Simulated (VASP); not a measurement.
# Nb2Te (Fm-3m) in VASP: a series of runs

Nb2Te is run at these levels: PBE; tasks: single point, relaxation of cell and atoms.

Everything below comes from runs of VASP 6.6.1. Logs are shortened: lines on timing, memory, paths and dates and some standing lists are left out, and cuts for length are marked.

### Step 1. The cell of the first run

The structure is cubic, space group Fm-3m (No. 225). Conventional cell: a = 6.434 Å, b = 6.434 Å, c = 6.434 Å, α = 90.00°, β = 90.00°, γ = 90.00°. Nb (site symmetry -43m) has 4 Te at 2.79 Å and 6 Nb at 3.22 Å within 3.7 Å. Te (site symmetry m-3m) has 8 Nb at 2.79 Å within 3.7 Å.

The cell was generated, and may not be a known phase.

### Step 2. Single point, PBE

INCAR

```
  PREC = Accurate
  ENCUT = 500
  EDIFF = 1E-6
  ISMEAR = 0
  SIGMA = 0.1
  LREAL = F
  LASPH = T
  NELM = 120
  ALGO = Normal
  ISIF = 2
  LWAVE = F
  LCHARG = F
  GGA = PE
  NBANDS = 23
  GGA_COMPAT = F
```

KPOINTS

```
Automatic mesh
0
Gamma
  12 12 12
```

POSCAR

```
Nb2Te
1.0
    0.0000000000      3.2171918469      3.2171918469
    3.2171918469      0.0000000000      3.2171918469
    3.2171918469      3.2171918469      0.0000000000
Nb Te
2 1
Direct
    0.2500000000      0.2500000000      0.2500000000
    0.7500000000      0.7500000000      0.7500000000
    0.0000000000      0.0000000000      0.0000000000
```

Potentials or basis: VASP PAW PBE potentials, release 64 (Nb_sv, Te).

Launch:

```sh
$ cat potpaw_PBE.64/Nb_sv/POTCAR potpaw_PBE.64/Te/POTCAR > POTCAR
$ mpirun -np 1 vasp_std > vasp.out
```

OUTCAR:

```text
PREC = Accurate
   ENCUT = 500
   EDIFF = 1E-6
   ISMEAR = 0
   LREAL = F
   LASPH = T
   NELM = 120
   ISIF = 2
   GGA = PE

 ion  position               nearest neighbor table
   1  0.250  0.250  0.250-   3 2.79   3 2.79   3 2.79   3 2.79
   2  0.750  0.750  0.750-   3 2.79   3 2.79   3 2.79   3 2.79
   3  0.000  0.000  0.000-   2 2.79   2 2.79   2 2.79   1 2.79   2 2.79   1 2.79   1 2.79   1 2.79

  LATTYP: Found a face centered cubic cell.
 ALAT       =     6.4343836938

  Lattice vectors:

 A1 = (   0.0000000000,   3.2171918469,   3.2171918469)
 A2 = (   3.2171918469,   0.0000000000,   3.2171918469)
 A3 = (   3.2171918469,   3.2171918469,   0.0000000000)

Analysis of symmetry for initial positions (statically):
=====================================================================
 Subroutine PRICEL returns:
 Original cell was already a primitive cell.

 Routine SETGRP: Setting up the symmetry group for a
 face centered cubic supercell.

 Subroutine GETGRP returns: Found 48 space group operations
 (whereof 48 operations were pure point group operations)
 out of a pool of 48 trial point group operations.

The static configuration has the point symmetry O_h .

Analysis of symmetry for dynamics (positions and initial velocities):
=====================================================================
 Subroutine PRICEL returns:
 Original cell was already a primitive cell.

 Routine SETGRP: Setting up the symmetry group for a
 face centered cubic supercell.

 Subroutine GETGRP returns: Found 48 space group operations
 (whereof 48 operations were pure point group operations)
 out of a pool of 48 trial point group operations.

The dynamic configuration has the point symmetry O_h .

 Subroutine INISYM returns: Found 48 space group operations
 (whereof 48 operations are pure point group operations),
 and found     1 'primitive' translations

----------------------------------------------------------------------------------------

                                     Primitive cell

  volume of cell :      66.5980

  direct lattice vectors                    reciprocal lattice vectors
     0.000000000  3.217191847  3.217191847    -0.155415040  0.155415040  0.155415040
     3.217191847  0.000000000  3.217191847     0.155415040 -0.155415040  0.155415040
     3.217191847  3.217191847  0.000000000     0.155415040  0.155415040 -0.155415040

  length of vectors
     4.549796343  4.549796343  4.549796343     0.269186746  0.269186746  0.269186746

  position of ions in fractional coordinates (direct lattice)
[... 81 lines left out ...]
   EDIFF  = 0.1E-05   stopping-criterion for ELM
   LREAL  =      F    real-space projection
   EDIFFG = 0.1E-04   stopping-criterion for IOM
   NSW    =      0    number of steps for IOM
   IBRION =     -1    ionic relax: 0-MD 1-quasi-New 2-CG
   NFREE  =      0    steps in history (QN), initial steepest desc. (CG)
   ISIF   =      2    stress and relaxation
   ISYM   =      2    0-nonsym 1-usesym 2-fastsym
   POTIM  = 0.5000    time-step for ionic-motion
   TEBEG  =    0.0;   TEEND  =   0.0 temperature during run
   PSTRESS=    0.0 pullay stress
   NELECT =      32.0000    total number of electrons
   NUPDOWN=      -1.0000    fix difference up-down
   EMIN   =  10.00;   EMAX   =-10.00  energy-range for DOS
   EFERMI =   0.00;   METHOD = LEGACY
   ISMEAR =     0;   SIGMA  =   0.10  broadening in eV -4-tet -1-fermi 0-gaus
   EFERMI_NEDOS =   21; number of points for ismear=-14 and -15
   IALGO  =     38    algorithm
   IMIX   =      4    mixing-type and parameters
     AMIX     =   0.40;   BMIX     =  1.00
     AMIX_MAG =   1.60;   BMIX_MAG =  1.00
  volume/ion in A,a.u.               =      22.20       149.81
  Fermi-wavevector in a.u.,A,eV,Ry     =   1.282246  2.423093 22.370068  1.644154
  Thomas-Fermi vector in A             =   2.414568
   LORBIT       =      0    0 simple, 1 ext, 2 COOP (PROOUT), +10 PAW based schemes
   GGA     = PE    functional components
   LHFCALC =     F    Hartree Fock is set to
   AEXX    =    0.0000 exact exchange contribution
   IVDW    =     0    specifies the selected vdW correction
   LEPSILON=     F    determine dielectric tensor
   LRPA    =     F    only Hartree local field effects (RPA)
 non-spin polarized calculation
 Gauss-broadening in eV      SIGMA  =   0.10
  energy-cutoff  :      500.00
  volume of cell :       66.60
 maximum number of plane-waves:      1713
 NGX is ok and might be reduce to    36

 number of electron      31.9999997 magnetization

 Free energy of the ion-electron system (eV)
  ---------------------------------------------------
  ext. energy  EPLUGINS =         0.00000000
  ---------------------------------------------------
  free energy    TOTEN  =       -21.88395424 eV

  energy without entropy =      -21.85108533  energy(sigma->0) =      -21.86751979

 E-fermi :  10.2341     XC(G=0): -11.1616

 val. band max:       10.2339133288   @ k =  -0.4167   0.3333   0.0000
 cond. band min:      10.2376007811   @ k =   0.4167   0.4167   0.0000
 fundamental gap:      0.0036874522
 Fermi energy:        10.2341281348

 k-point     1 :       0.0000    0.0000    0.0000
  band No.  band energies     occupation
      1     -44.9656      2.00000
      2     -44.8848      2.00000
      3     -21.1637      2.00000
      4     -21.1637      2.00000
      5     -21.1637      2.00000
      6     -20.9182      2.00000
[... 613 lines left out ...]
     22      13.9089      0.00000
     23      14.4563      0.00000

 [... further k-points ...]

------------------------ aborting loop because EDIFF is reached ----------------------------------------

  FORCE on cell =-STRESS in cart. coord.  units (eV):
  Direction    XX          YY          ZZ          XY          YZ          ZX
  --------------------------------------------------------------------------------------
  -------------------------------------------------------------------------------------
  Total       -0.0968350     -0.0968350     -0.0968350     -0.0000000     -0.0000000     -0.0000000
  in kB       -2.3296041     -2.3296041     -2.3296041     -0.0000000     -0.0000000     -0.0000000
  external PRESSURE =      -2.3296041 kB  Pullay stress =       0.0000000 kB

 VOLUME and BASIS-vectors are now :
 -----------------------------------------------------------------------------
  energy-cutoff  :      500.00
  volume of cell :       66.60
      direct lattice vectors                 reciprocal lattice vectors
     0.000000000  3.217191847  3.217191847    -0.155415040  0.155415040  0.155415040
     3.217191847  0.000000000  3.217191847     0.155415040 -0.155415040  0.155415040
     3.217191847  3.217191847  0.000000000     0.155415040  0.155415040 -0.155415040

 POSITION                                       TOTAL-FORCE (eV/Angst)
 -----------------------------------------------------------------------------------
      1.60860      1.60860      1.60860         0.000000      0.000000      0.000000
      4.82579      4.82579      4.82579        -0.000000     -0.000000     -0.000000
      0.00000      0.00000      0.00000         0.000000     -0.000000      0.000000
 -----------------------------------------------------------------------------------
    total drift:                                0.000000      0.000000      0.000000

  FREE ENERGIE OF THE ION-ELECTRON SYSTEM (eV)
  ---------------------------------------------------
  free  energy   TOTEN  =       -21.8839542401 eV

  energy  without entropy=      -21.8510853340  energy(sigma->0) =      -21.86751979
```

Wall time 3.1 min (1 thread of Intel Xeon 8481C, shared host); peak memory 0.26 GiB.

What came out:

```yaml
Free_energy: -21.8840 eV
Pressure: -0.2 GPa
Band_gap_on_the_k_mesh: zero (bands 16 and 17 overlap by 2.06 eV)
```

Caveat: spin-orbit coupling is left out, which moves the levels of the heavy elements.

### Step 3. Relaxation of cell and atoms, PBE

This run uses another cell than the first one, of 22.28 Å³/atom.

INCAR

```
SYSTEM = Nb2Te
PREC = Accurate
ENCUT = 500
EDIFF = 1E-7
ISMEAR = 0
SIGMA = 0.1
LREAL = .FALSE.
LASPH = .TRUE.
NELM = 120
ALGO = Normal
ISIF = 3
LWAVE = .FALSE.
LCHARG = .FALSE.
GGA = PE
IBRION = 2
NSW = 90
EDIFFG = -0.04
GGA_COMPAT = .FALSE.
NELMIN = 4
```

KPOINTS

```
regular mesh
0
G
  6 6 6
  0 0 0
```

POSCAR

```
Nb2Te
1.0
    0.0000000000      3.2209927611      3.2209927611
    3.2209927611      0.0000000000      3.2209927611
    3.2209927611      3.2209927611      0.0000000000
Nb Te
2 1
Direct
    0.2500000000      0.2500000000      0.2500000000
    0.7500000000      0.7500000000      0.7500000000
    0.0000000000      0.0000000000      0.0000000000
```

Potentials or basis: VASP PAW PBE potentials, release 64 (Nb_sv, Te).

Launch:

```sh
$ cat potpaw_PBE.64/Nb_sv/POTCAR potpaw_PBE.64/Te/POTCAR > POTCAR
$ mpirun -np 1 vasp_std > vasp.out
```

Run time: 84 s. Hardware: 1 thread of Intel Xeon 8481C, shared host; peak memory 0.22 GiB.

The run converged. Its results:

- Free energy: -21.8959 eV
- Relaxed volume: 22.17 Å³/atom
- Relaxed cell: a = 4.548 Å, b = 4.548 Å, c = 4.548 Å, α = 60.00°, β = 60.00°, γ = 60.00°
- Space group after relaxing (to 0.1 Å): Fm-3m (No. 225)
- Energy gained by relaxing: 0.2 meV/atom
- Ionic steps: 3
- Pressure after relaxing: 0.0 GPa

Step by step:
```tsv
step	energy change (eV)	largest force (eV/Å)	pressure (GPa)	volume (Å³)
1	0.0000	0.0000	-0.60	66.83
2	0.0009	0.0000	0.99	66.03
3	-0.0006	0.0000	0.01	66.52
```

Final structure:
```yaml
crystal:
  lattice:
    - [0.00000, 3.21593, 3.21593]
    - [3.21593, 0.00000, 3.21593]
    - [3.21593, 3.21593, 0.00000]
  atoms:
    - { symbol: Nb, position: [0.25000, 0.25000, 0.25000] }
    - { symbol: Nb, position: [0.75000, 0.75000, 0.75000] }
    - { symbol: Te, position: [0.00000, 0.00000, 0.00000] }
```

Levels at points of the mesh, in eV from the Fermi level:
| k point | band 14 | band 15 | band 16 | band 17 | band 18 | band 19 |
| --- | --- | --- | --- | --- | --- | --- |
| (0.00, 0.00, 0.00) | -2.61 | -0.33 | 1.71 | 1.71 | 1.71 | 3.47 |
| (0.50, 0.00, 0.00) | -1.14 | -0.73 | -0.14 | -0.14 | -0.14 | -0.14 |
| (0.50, 0.50, 0.00) | -2.18 | -1.95 | 0.22 | 0.22 | 0.63 | 0.63 |

Caveat: the highest band isn't always empty, so the run may have too few bands; spin-orbit coupling is left out, which moves the levels of the heavy elements.

Follow-up:

The output of one of the VASP runs behind these results (Nb2Te, PBE, 6×6×6 mesh) holds a warning:

```
Your highest band is occupied at some k-points! Unless you are
performing a calculation for an insulator or semiconductor, without
unoccupied bands, you have included TOO FEW BANDS!! Please increase
the parameter NBANDS in file INCAR to ensure that the highest band
is unoccupied at all k-points. It is always recommended to include
a few unoccupied bands to accelerate the convergence of
molecular-dynamics runs (even for insulators or semiconductors),
since the presence of unoccupied bands improves wavefunction
prediction and helps to suppress 'band-crossings'.
```

With 20 bands the highest one wasn't always empty. A run without an empty band can't tell whether further states should be occupied, and if they should, its results are off.

The run was repeated with this line in the INCAR, and nothing else changed:

```
NBANDS = 28
```

The warning no longer appears.

|  | first run | second run |
| --- | --- | --- |
| energy per atom, σ → 0 (eV) | -7.2927 | -7.2927 |
| relaxed volume per atom (Å³) | 22.17 | 22.17 |
| relaxed length of the first cell vector (Å) | 4.548 | 4.548 |

Here the values hardly move, which could only be known by checking.

Both runs used VASP 6.6.1, the later one in a build with local bug fixes. The second took 67 s on one core of an Intel Xeon Platinum 8259CL, on a shared host.
